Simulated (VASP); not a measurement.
Crystal: NaTaO2.

```
Na Ta O
1.0
     2.91884   -0.00286   -0.01854
    -1.46189    2.55263    0.03829
    -0.07322    0.13238   11.67396
Na Ta O
2 2 4
Direct
  0.99588 0.02045 0.99140
  0.01770 0.00389 0.50298
  0.32299 0.66982 0.74360
  0.65525 0.34574 0.25291
  0.31783 0.67480 0.13575
  0.66898 0.35115 0.63744
  0.65988 0.35201 0.85988
  0.34570 0.67905 0.35924
```

The cell was built by a generator and needn't be a form met in nature.

| Quantity | Value |
| --- | --- |
| Program | VASP 6.6.1 |
| Task | relaxation of cell and atoms |
| Functional | PBE |
| Potentials or basis | VASP PAW PBE potentials, release 64 (Na_pv, Ta_pv, O) |
| Cutoff | 520 eV |
| k mesh | 7 × 7 × 2 |
| Occupations | gaussian, width 0.05 eV |
| Spin | no spin polarisation |

At the start: pressure 8.7 GPa; volume 10.86 Å³/atom.

**Question.** How do energy, volume and symmetry change on relaxing?

**Answer.** Over 26 steps the energy falls by 43.5 meV/atom and the volume is 11.19 Å³/atom (+3.0 %); space group P6_3/mmc (No. 194, to 0.05 Å).

The path:
```csv
step,energy change (eV),largest force (eV/Å),pressure (GPa),volume (Å³)
1,0.0000,2.7465,8.71,86.92
2,0.3804,3.9476,-9.31,94.55
3,-0.2858,0.5014,-0.05,89.71
4,-0.2860,0.5106,0.07,89.66
5,-0.3246,0.2846,-1.19,90.07
6,-0.3251,0.2617,-1.28,90.12
7,-0.3355,0.3204,0.85,89.20
8,-0.3356,0.2907,0.69,89.28
9,-0.3437,0.1127,0.34,89.32
10,-0.3446,0.1077,0.23,89.34
11,-0.3457,0.0903,-0.34,89.54
12,-0.3457,0.0800,-0.40,89.56
13,-0.3465,0.0677,-0.12,89.49
14,-0.3467,0.0618,0.02,89.44
15,-0.3468,0.0685,0.27,89.35
16,-0.3468,0.0758,0.12,89.40
17,-0.3475,0.0430,0.14,89.39
18,-0.3478,0.0371,0.13,89.39
19,-0.3478,0.0647,0.12,89.39
20,-0.3479,0.0386,0.15,89.39
21,-0.3479,0.0491,0.13,89.39
22,-0.3479,0.0415,0.14,89.39
23,-0.3481,0.0444,-0.13,89.49
24,-0.3481,0.0313,-0.04,89.48
25,-0.3481,0.0338,-0.04,89.48
26,-0.3482,0.0148,-0.11,89.50
```

Final structure:
```yaml
crystal:
  lattice:
    - [2.96936, -0.00008, 0.00120]
    - [-1.48482, 2.57102, -0.00074]
    - [0.00437, -0.00067, 11.72316]
  atoms:
    - { symbol: Na, position: [0.99626, 0.01311, 0.99788] }
    - { symbol: Na, position: [0.99865, 0.01137, 0.49800] }
    - { symbol: Ta, position: [0.33251, 0.67983, 0.74788] }
    - { symbol: Ta, position: [0.66411, 0.34425, 0.24790] }
    - { symbol: O, position: [0.33062, 0.67777, 0.13504] }
    - { symbol: O, position: [0.66634, 0.34617, 0.63505] }
    - { symbol: O, position: [0.66465, 0.34654, 0.86069] }
    - { symbol: O, position: [0.33106, 0.67786, 0.36076] }
```

The PBE cell relaxation behind this (8 atoms in its input) took 12 min (wall time) on one MPI rank of Intel Xeon Platinum 8488C (Sapphire Rapids). Launch command: `mpirun -np 1 vasp_std > vasp.out`. The host was shared with other jobs.

A closer look at the VASP input:

The output of the VASP run above holds a warning:

```
You have a (more or less) 'small supercell' and for smaller cells
it is recommended to use the reciprocal-space projection scheme!
The real-space optimization is not efficient for small cells and it
is also less accurate ...
Therefore, set LREAL=.FALSE. in the INCAR file.
```

LREAL = Auto evaluates the projectors on a real-space grid. That approximation is meant to save time in large cells, and LREAL = .FALSE. avoids its error.

So the calculation was run again with this line in the INCAR, and nothing else changed:

```
LREAL = .FALSE.
```

The warning no longer appears.

|  | first run | second run |
| --- | --- | --- |
| relaxed volume per atom (Å³) | 11.19 | 11.18 |
| relaxed length of the first cell vector (Å) | 2.969 | 2.968 |
| relaxed length of the third cell vector (Å) | 11.723 | 11.721 |

Here the values hardly move, which could only be known by checking.

Both runs used VASP 6.6.1, the later one in a build with local bug fixes. The second took 6.6 min on one core of an Intel Xeon 6975P-C, on a shared host.
